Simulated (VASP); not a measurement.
# GW-BSE spectrum of MoSe2, part 2 of 3

Aim: the optical spectrum of MoSe2 with the electron-hole interaction. The cell has space group P6_3/mmc. The start is a cell from a database of measured crystal structures.

VASP 6.6.1, plane waves and PAW; the level of theory is named at each step.

So far. Step 2 (Ground state): The cell has a gap of 0.850 eV on mesh and path and a pressure of +8.0 GPa, which holds the misfit of the given cell and coordinates with this functional, and any error of cutoff, mesh and data sets. Spin-orbit coupling is left out, which can shift or reorder these edges. Forces of up to 1.1 eV/Å remain in these settings.

The database entry behind the starting cell has ideal inner coordinates that were not refined, so it need not match the best structure at ambient conditions.

### Step 3. Empty bands

Level of this step: PBE, no spin polarisation; plane waves and PAW (Mo_sv_GW, Se_GW) (VASP).

The next step needs empty bands that the ground-state run didn't converge, so the Hamiltonian is diagonalised exactly for NBANDS bands, in a single step. LOPTICS writes the k-derivatives of the orbitals (WAVEDER), which give the long-wavelength limit of the screening.

INCAR

```
SYSTEM = MoSe2
PREC = Accurate
ENCUT = 370
ISMEAR = 0
SIGMA = 0.01
LREAL = .FALSE.
GGA = PE
NBANDS = 280
LASPH = .TRUE.
ALGO = Exact
NELM = 1
LWAVE = .TRUE.
LCHARG = .FALSE.
LOPTICS = .TRUE.
NEDOS = 1000
CSHIFT = 0.1
```

POSCAR

```
MoSe2
1.0
    3.2880000000      0.0000000000      0.0000000000
   -1.6440000000      2.8474915276      0.0000000000
    0.0000000000      0.0000000000     12.9000000000
Mo Se
2 4
Direct
    0.3333333333      0.6666666667      0.2500000000
    0.6666666667      0.3333333333      0.7500000000
    0.3333333333      0.6666666667      0.6250000000
    0.6666666667      0.3333333333      0.1250000000
    0.3333333333      0.6666666667      0.8750000000
    0.6666666667      0.3333333333      0.3750000000
```

KPOINTS

```
Automatic mesh
0
Gamma
6 6 2
0 0 0
```

Potentials, in the order of the species: Mo_sv_GW and Se_GW (PBE family, release 64).

On the command line:

```console
$ mpirun -np 8 vasp_std
```

The log of the run:

```text
[banner, memory and clock lines left out]
running    8 mpi-ranks, on    1 nodes
 distrk:  each k-point on    8 cores,    1 groups
 distr:  one band on    1 cores,    8 groups

 POSCAR found type information on POSCAR MoSe
 POSCAR found :  2 types and       6 ions
 [... a notice as in an earlier step ...]

 LDA part: xc-table for (Slater+PW92), standard interpolation
 found WAVECAR, reading the header
  number of bands has changed, file:    32 present:   280
  trying to continue reading WAVECAR, but it might fail
 POSCAR, INCAR and KPOINTS ok, starting setup
 FFT: planning ... GRIDC
 FFT: planning ... GRID_SOFT
 FFT: planning ... GRID
 reading WAVECAR
 random initialization beyond band           32
 the WAVECAR file was read successfully
 initial charge from wavefunction
 entering main loop
       N       E                     dE             d eps       ncg     rms          rms(c)
DIA:   1    -0.412956801515E+02   -0.41296E+02    0.00000E+00     0   0.000E+00
   1 F= -.41295680E+02 E0= -.41295680E+02  d E =-.705428E-33
 writing wavefunctions
 optical routines
 imaginary and real dielectric function
 recalculating local potential from charge density
 direction            1
 direction            2
 direction            3
```

Wall time 27 s (8 MPI ranks of Intel Xeon Platinum 8559C (Emerald Rapids), shared host); peak memory 2.7 GiB; 3.4 min of CPU time.

OUTCAR, selected parts (step 3):

```text
 Found     14 irreducible k-points:

   k-points           NKPTS =     14   k-points in BZ     NKDIM =     14   number of bands    NBANDS=    280

   NELECT =      52.0000    total number of electrons

 E-fermi :   6.6286

 k-point     1 :       0.0000    0.0000    0.0000
  band No.  band energies     occupation
    ...
     22       4.7088      2.00000
     23       4.7088      2.00000
     24       5.4607      2.00000
     25       5.6685      2.00000
     26       6.5468      2.00000
     27       8.9510      0.00000
     28       8.9510      0.00000
     29       9.0017      0.00000
     30       9.0017      0.00000
     31       9.2417      0.00000
    ...

 k-point     3 :       0.3333    0.0000    0.0000
  band No.  band energies     occupation
    ...
     22       4.7594      2.00000
     23       4.7610      2.00000
     24       4.8712      2.00000
     25       4.8725      2.00000
     26       5.0897      2.00000
     27       7.8212      0.00000
     28       8.0215      0.00000
     29       8.1824      0.00000
     30       8.5455      0.00000
     31       8.8529      0.00000
    ...

  Total        4.6518116      4.6518116      8.8652531      0.0000000      0.0000000      0.0000000
  in kB       61.7090326     61.7090326    117.6028276      0.0000000      0.0000000      0.0000000
  external PRESSURE =      80.3402976 kB  Pullay stress =       0.0000000 kB

 POSITION                                       TOTAL-FORCE (eV/Angst)
 -----------------------------------------------------------------------------------
     -0.00000      1.89833      3.22500        -0.000000      0.000000      0.000000
      1.64400      0.94916      9.67500        -0.000000     -0.000000      0.000000
     -0.00000      1.89833      8.06250        -0.000000      0.000000     -1.147378
      1.64400      0.94916      1.61250         0.000000     -0.000000     -1.147378
     -0.00000      1.89833     11.28750         0.000000      0.000000      1.147378
      1.64400      0.94916      4.83750         0.000000     -0.000000      1.147378
 -----------------------------------------------------------------------------------
    total drift:                               -0.000000      0.000000     -0.000000

  FREE ENERGIE OF THE ION-ELECTRON SYSTEM (eV)
  ---------------------------------------------------
  free  energy   TOTEN  =       -41.2956801515 eV

  energy  without entropy=      -41.2956801515  energy(sigma->0) =      -41.29568015

 plasma frequency squared (from intraband transitions) (eV^2)
  --------------------------------------------------------------------------------------
       0.000       0.000       0.000
       0.000       0.000       0.000
       0.000       0.000       0.000

[... 10 parts as in an earlier step ...]

[... 3 further parts left out ...]
```

The gap is read on the k-mesh alone, so it is an upper bound where the band edges lie off the mesh.

A gap read on the k-mesh alone can miss the band edges.

Numbers from this step:

- gap on the k-mesh: 0.8810 eV
- least direct gap on the k-mesh: 1.374 eV

WAVECAR now holds 280 bands for 52 electrons. Its independent-particle dielectric tensor has xx, yy, zz = 18.0, 18.0, 10.6 on this mesh, which isn't tested for convergence in mesh or bands and lacks local fields.

### Step 4. G0W0

This step: G0W0 on PBE, no spin polarisation; plane waves and PAW (Mo_sv_GW, Se_GW) (VASP 6.6.1).

One pass of GW corrects the levels to first order, with G and W from the starting orbitals. LWAVE keeps the quasiparticle levels in WAVECAR, and the W files hold the screened interaction for the next step.

INCAR

```
SYSTEM = MoSe2
PREC = Accurate
ENCUT = 370
ISMEAR = 0
SIGMA = 0.01
LREAL = .FALSE.
GGA = PE
NBANDS = 280
LASPH = .TRUE.
ALGO = EVGW0
NELMGW = 1
ENCUTGW = 100
NOMEGA = 48
PRECFOCK = Fast
NBANDSGW = 40
LWAVE = .TRUE.
LCHARG = .FALSE.
```

POSCAR is that of step 3.

KPOINTS is that of step 3.

On the command line:

```console
$ mpirun -np 8 vasp_std
```

The log of the run:

```text
[banner, memory and clock lines left out]
running    8 mpi-ranks, on    1 nodes
 distrk:  each k-point on    8 cores,    1 groups
 distr:  one band on    1 cores,    8 groups

 POSCAR found type information on POSCAR MoSe
 POSCAR found :  2 types and       6 ions
 [... a notice as in an earlier step ...]

|                                                                             |
|           W    W    AA    RRRRR   N    N  II  N    N   GGGG   !!!           |
|           W    W   A  A   R    R  NN   N  II  NN   N  G    G  !!!           |
|           W    W  A    A  R    R  N N  N  II  N N  N  G       !!!           |
|           W WW W  AAAAAA  RRRRR   N  N N  II  N  N N  G  GGG   !            |
|           WW  WW  A    A  R   R   N   NN  II  N   NN  G    G                |
|           W    W  A    A  R    R  N    N  II  N    N   GGGG   !!!           |
|                                                                             |
|     The default for ENCUTGWSOFT is different in this version of VASP.       |
|     please manually set ENCUTGWSOFT =100 in the INCAR file.                 |
|                                                                             |

 LDA part: xc-table for (Slater+PW92), standard interpolation
 found WAVECAR, reading the header
 POSCAR, INCAR and KPOINTS ok, starting setup
 FFT: planning ... GRIDC
 FFT: planning ... GRID_SOFT
 FFT: planning ... GRID
 reading WAVECAR
 the WAVECAR file was read successfully
 initial charge from wavefunction
 available memory per node:    139.44 GB, setting MAXMEM to    142782

 The Fermi energy was updated, please check that it is located mid-gap
 values below the HOMO (VB) or above the LUMO (CB) will cause erroneous energies
 E-fermi :   6.9873

 calculate exact exchange contribution
 the WAVEDER file was read successfully
|                                                                             |
|           W    W    AA    RRRRR   N    N  II  N    N   GGGG   !!!           |
|           W    W   A  A   R    R  NN   N  II  NN   N  G    G  !!!           |
|           W    W  A    A  R    R  N N  N  II  N N  N  G       !!!           |
|           W WW W  AAAAAA  RRRRR   N  N N  II  N  N N  G  GGG   !            |
|           WW  WW  A    A  R   R   N   NN  II  N   NN  G    G                |
|           W    W  A    A  R    R  N    N  II  N    N   GGGG   !!!           |
|                                                                             |
|     Automatic setting of frequency mesh for GW failed. Frequency mesh       |
|     properly not suitable for determining QP energies. Consider             |
|     increasing number of kpoints.                                           |
|                                                                             |

energies w=
    0.000    0.000    0.922    0.000    1.840    0.000    2.751    0.000
    3.651    0.000    4.538    0.000    5.410    0.000    6.267    0.000
    7.107    0.000    7.932    0.000    8.742    0.000    9.539    0.000
   10.324    0.000   11.100    0.000   11.870    0.000   12.636    0.000
   13.400    0.000   14.167    0.000   14.940    0.000   15.722    0.000
   16.518    0.000   17.332    0.000   18.169    0.000   19.034    0.000
   19.935    0.000   20.876    0.000   21.870    0.000   22.923    0.000
   24.048    0.000   25.260    0.000   26.576    0.000   28.016    0.000
   29.608    0.000   31.385    0.000   33.390    0.000   35.680    0.000
   38.330    0.000   41.443    0.000   45.164    0.000   49.699    0.000
   55.356    0.000   62.621    0.000   72.289    0.000   85.780    0.000
  105.881    0.000  138.931    0.000  203.103    0.000  380.296    0.000
 responsefunction array rank=     296
 LDA part: xc-table for (Slater+PW92), standard interpolation

 min. memory requirement per mpi rank    360.5 MB, per node   2884.0 MB

 allocating   6 responsefunctions rank=   296
 shmem allocating  48 responsefunctions rank=   296
 response function shared by NCSHMEM nodes    1
 Doing            6  frequencies on each core in blocks of           48
NQ=   1    0.0000    0.0000    0.0000,
|.........|.........|.........|.........|.........|.........|.........|.........
 performed       1264000 updates of chi_q(r,r)
[... 8 lines left out ...]
 total number of BLAS operations       3584.09 Gflops
NQ=   4    0.5000   -0.0000    0.0000,
|.........|.........|.........|.........|.........|.........|.........|.........
 performed       7564000 updates of chi_q(r,r)
 total number of BLAS operations       4612.68 Gflops
NQ=   5    0.1667    0.1667    0.0000,
|.........|.........|.........|.........|.........|.........|.........|.........
 performed       9858000 updates of chi_q(r,r)
 total number of BLAS operations       5981.01 Gflops
NQ=   6    0.3333    0.1667    0.0000,
|.........|.........|.........|.........|.........|.........|.........|.........
 performed      12421000 updates of chi_q(r,r)
 total number of BLAS operations       7498.44 Gflops
NQ=   7    0.3333    0.3333    0.0000,
|.........|.........|.........|.........|.........|.........|.........|.........
 performed      13909000 updates of chi_q(r,r)
 total number of BLAS operations       8385.98 Gflops
NQ=   8    0.0000    0.0000    0.5000,
|.........|.........|.........|.........|.........|.........|.........|.........
 performed      15173000 updates of chi_q(r,r)
 total number of BLAS operations       9145.49 Gflops
NQ=   9    0.1667    0.0000    0.5000,
|.........|.........|.........|.........|.........|.........|.........|.........
 performed      17467000 updates of chi_q(r,r)
 total number of BLAS operations      10605.54 Gflops
NQ=  10    0.3333    0.0000    0.5000,
|.........|.........|.........|.........|.........|.........|.........|.........
 performed      19761000 updates of chi_q(r,r)
 total number of BLAS operations      11924.21 Gflops
NQ=  11    0.5000   -0.0000    0.5000,
|.........|.........|.........|.........|.........|.........|.........|.........
 performed      21473000 updates of chi_q(r,r)
 total number of BLAS operations      13060.60 Gflops
NQ=  12    0.1667    0.1667    0.5000,
|.........|.........|.........|.........|.........|.........|.........|.........
 performed      23767000 updates of chi_q(r,r)
 total number of BLAS operations      14438.98 Gflops
NQ=  13    0.3333    0.1667    0.5000,
|.........|.........|.........|.........|.........|.........|.........|.........
 performed      26330000 updates of chi_q(r,r)
 total number of BLAS operations      15956.40 Gflops
NQ=  14    0.3333    0.3333    0.5000,
|.........|.........|.........|.........|.........|.........|.........|.........
 performed      27818000 updates of chi_q(r,r)
 total number of BLAS operations      16863.55 Gflops
 resolving degeneracies of screened two electron integrals

 calculate QP shifts <psi_nk| G(iteration)W_0 |psi_nk>: iteration 1
 writing wavefunctions
 entering main loop
```

Wall time 9.5 min (8 MPI ranks); peak memory 3.1 GiB; 76 min of CPU time.

From OUTCAR (step 4):

```text
 Found     14 irreducible k-points:

   k-points           NKPTS =     14   k-points in BZ     NKDIM =     72   number of bands    NBANDS=    280

   NELECT =      52.0000    total number of electrons

 E-fermi :   6.9873

 QP shifts <psi_nk| G(iteration)W_0 |psi_nk>: iteration 1
 for sc-GW calculations column KS-energies equals QP-energies in previous step
 and V_xc(KS)=  KS-energies - (<T + V_ion + V_H > + <T+V_H+V_ion>^1  + <V_x>^1)
 k-point   1 :       0.0000    0.0000    0.0000
  band No.  KS-energies  QP-energies   sigma(KS)   V_xc(KS)     V^pw_x(r,r')   Z            occupation Imag(sigma)
    ...
     23       4.7088       4.7042     -15.8266     -15.8204     -17.1906       0.7576       2.0000       0.2340
     24       5.4607       5.4435     -14.9859     -14.9632     -16.0378       0.7547       2.0000       0.2163
     25       5.6685       5.2876     -13.1411     -12.6493     -14.7506       0.7746       2.0000       0.2263
     26       6.5468       6.6394     -15.8146     -15.9374     -16.4082       0.7532       2.0000       0.1409
     27       8.9510       9.4935     -13.8925     -14.6007     -10.1888       0.7660       0.0000      -0.2852
     28       8.9510       9.4935     -13.8925     -14.6007     -10.1888       0.7660       0.0000      -0.2852
     29       9.0017       9.5354     -13.8107     -14.5071     -10.0743       0.7664       0.0000      -0.2896
     30       9.0017       9.5354     -13.8107     -14.5071     -10.0743       0.7664       0.0000      -0.2896
    ...

 k-point   2 :       0.1667    0.0000    0.0000
  band No.  KS-energies  QP-energies   sigma(KS)   V_xc(KS)     V^pw_x(r,r')   Z            occupation Imag(sigma)
    ...
     23       4.7367       4.4026     -13.4577     -13.0239     -15.1422       0.7701       2.0000       0.2538
     24       5.4305       5.4448     -15.2921     -15.3111     -16.3949       0.7528       2.0000       0.2192
     25       5.7041       5.3509     -13.1689     -12.7130     -14.7406       0.7745       2.0000       0.2198
     26       5.8625       5.9040     -15.4042     -15.4590     -16.3261       0.7547       2.0000       0.1857
     27       8.1426       8.6360     -13.7981     -14.4448     -10.1592       0.7631       0.0000      -0.2696
     28       8.3959       9.0190     -14.4038     -15.2165     -10.6158       0.7668       0.0000      -0.2664
     29       8.6859       9.1960     -14.0937     -14.7638     -10.4443       0.7613       0.0000      -0.2983
     30       8.7258       9.2767     -14.5370     -15.2639     -10.6978       0.7579       0.0000      -0.3214
    ...

 k-point   3 :       0.3333    0.0000    0.0000
  band No.  KS-energies  QP-energies   sigma(KS)   V_xc(KS)     V^pw_x(r,r')   Z            occupation Imag(sigma)
    ...
     23       4.7602       4.4948     -14.0312     -13.6831     -15.8378       0.7624       2.0000       0.2717
     24       4.8718       4.7576     -14.6613     -14.5109     -16.1289       0.7595       2.0000       0.2535
     25       4.8718       4.7576     -14.6613     -14.5109     -16.1289       0.7595       2.0000       0.2535
     26       5.0897       5.0674     -15.0363     -15.0067     -16.2718       0.7556       2.0000       0.2374
     27       7.8212       8.3999     -14.8917     -15.6594     -11.1225       0.7539       0.0000      -0.2727
     28       8.0215       8.6527     -15.4572     -16.2977     -11.7612       0.7511       0.0000      -0.2753
     29       8.1824       8.8171     -15.4897     -16.3347     -11.7423       0.7511       0.0000      -0.2871
     30       8.5455       9.1819     -15.5126     -16.3608     -11.4757       0.7503       0.0000      -0.3336
    ...

[... 8 parts as in an earlier step ...]

[... 5 further parts left out ...]
```

Numbers from this step:

| Quantity | Value |
| --- | --- |
| quasiparticle gap on the mesh | 1.260 eV |
| smallest direct quasiparticle gap on the mesh | 1.876 eV |
| gap of the starting orbitals on the mesh | 0.8810 eV |

GW takes the gap from 0.881 to 1.260 eV. The mesh misses a band edge: at the starting level the path gave a gap 0.03 eV smaller. The band edges change places after GW: the least gap now runs from band 26 at Γ to band 27 at (0.167, 0.167, 0), while the states that bound the starting gap (band 26 at Γ, band 27 at (0.333, 0.333, 0)) lie 1.434 eV apart. Spin-orbit coupling is left out. The value holds for 280 bands, ENCUTGW = 100 eV and this mesh, and isn't shown to be converged in them. VASP warns that the automatic setting of its frequency mesh failed and advises more k points, so the value is in doubt.

### Rerun on a finer frequency grid

The log of the run of step 4 flags a fault:

```text
 -----------------------------------------------------------------------------
|                                                                             |
|           W    W    AA    RRRRR   N    N  II  N    N   GGGG   !!!           |
|           W    W   A  A   R    R  NN   N  II  NN   N  G    G  !!!           |
|           W    W  A    A  R    R  N N  N  II  N N  N  G       !!!           |
|           W WW W  AAAAAA  RRRRR   N  N N  II  N  N N  G  GGG   !            |
|           WW  WW  A    A  R   R   N   NN  II  N   NN  G    G                |
|           W    W  A    A  R    R  N    N  II  N    N   GGGG   !!!           |
|                                                                             |
|     Automatic setting of frequency mesh for GW failed. Frequency mesh       |
|     properly not suitable for determining QP energies. Consider             |
|     increasing number of kpoints.                                           |
|                                                                             |
 -----------------------------------------------------------------------------
```

The input set NOMEGA = 48 and nothing else about the grid, which reaches 380 eV with a spacing of 0.79 eV near 10 eV. Its first step, 0.92 eV, is too large beside a starting gap of 0.88 eV. The warning suggests more k points, but the grid itself can be refined on the same mesh. Unless CSHIFT is set, fewer frequencies also mean a wider broadening of the response, and a wide broadening shifts the quasiparticle levels.

The cure is more frequencies, with the end of the grid's dense part (OMEGAMAX) set by hand. CSHIFT is fixed as well, or the broadening would change with every grid. After a fresh ground state and empty bands, the GW step runs with these changes:

```diff
-NOMEGA = 48
+NOMEGA = 384
+MAXMEM = 1400
+OMEGAMAX = 30
+CSHIFT = 0.2
```

MAXMEM only caps each rank's memory. Started by `mpirun -np 14 vasp_std`, it gives these band edges in OUTCAR:

```text
 k-point   1 :       0.0000    0.0000    0.0000
  band No.  KS-energies  QP-energies   sigma(KS)   V_xc(KS)     V^pw_x(r,r')   Z            occupation Imag(sigma)
    ...
     26       6.5469       6.6751     -15.7642     -15.9374     -16.4082       0.7403       2.0000       0.0194
    ...
 k-point   5 :       0.1667    0.1667    0.0000
  band No.  KS-energies  QP-energies   sigma(KS)   V_xc(KS)     V^pw_x(r,r')   Z            occupation Imag(sigma)
    ...
     27       7.4317       7.8029     -13.9321     -14.4272     -10.4080       0.7498       0.0000      -0.0361
```

All runs of the test:

| run | NOMEGA | OMEGAMAX (eV) | CSHIFT (eV) | spacing near 10 eV (eV) | grid warning | gap (eV) | wall time |
| --- | --- | --- | --- | --- | --- | --- | --- |
| first run | 48 | default | default | 0.79 | yes | 1.260 | 9.5 min |
| the same again | 48 | default | default | 0.79 | yes | 1.260 | 9.9 min |
| test | 192 | 30 | 0.4 | 0.31 | no | 1.140 | 31 min |
| test | 192 | 30 | 0.2 | 0.31 | no | 1.127 | 12 min |
| rerun | 384 | 30 | 0.2 | 0.15 | no | 1.128 | 26 min |

Doubling the grid from 192 to 384 points moves the gap by 1 meV, and the warning is gone. Halving the broadening from 0.4 to 0.2 eV moves it by 13 meV. That leaves about 0.02 eV of doubt from the frequency integration. The first run was on 8 MPI ranks of Intel Xeon Platinum 8559C (Emerald Rapids), shared host. The new runs used another build of VASP 6.6.1, on 14 MPI ranks of AMD EPYC (Zen 4) in a virtual machine, shared host.

The quasiparticle gap on this mesh is 1.13 eV, not 1.26 eV: the first grid put it 0.13 eV (12 %) too high. The GW correction to the starting gap is +0.25 eV in place of +0.38 eV. The smallest direct gap goes from 1.88 to 1.75 eV. Anything else that rests on VASP's first quasiparticle levels still carries the first grid's error. The reruns keep the bands, response cutoff and k mesh of the first, so they say nothing about convergence in those.

[end of part 2 of 3]

[Lines on the potential files, build, host, timing and source positions are cut from VASP's logs without a mark.]

[Logs are printed without paths, hosts, clocks, repeated set-up lines and the standing remarks that a program may print on its own settings, such as how far it seeks lower states.]

[Hosts, paths, dates, database ids (printed as entryN), source tags and the programs' standing remarks are cut or masked in the printed files.]

[Pressures printed for these runs are not shown converged in the cutoff: they can be off by several GPa and have the wrong sign.]

[In band tables of VASP the shares of atoms and orbitals are scaled to a sum of 1 inside the atoms' spheres.]
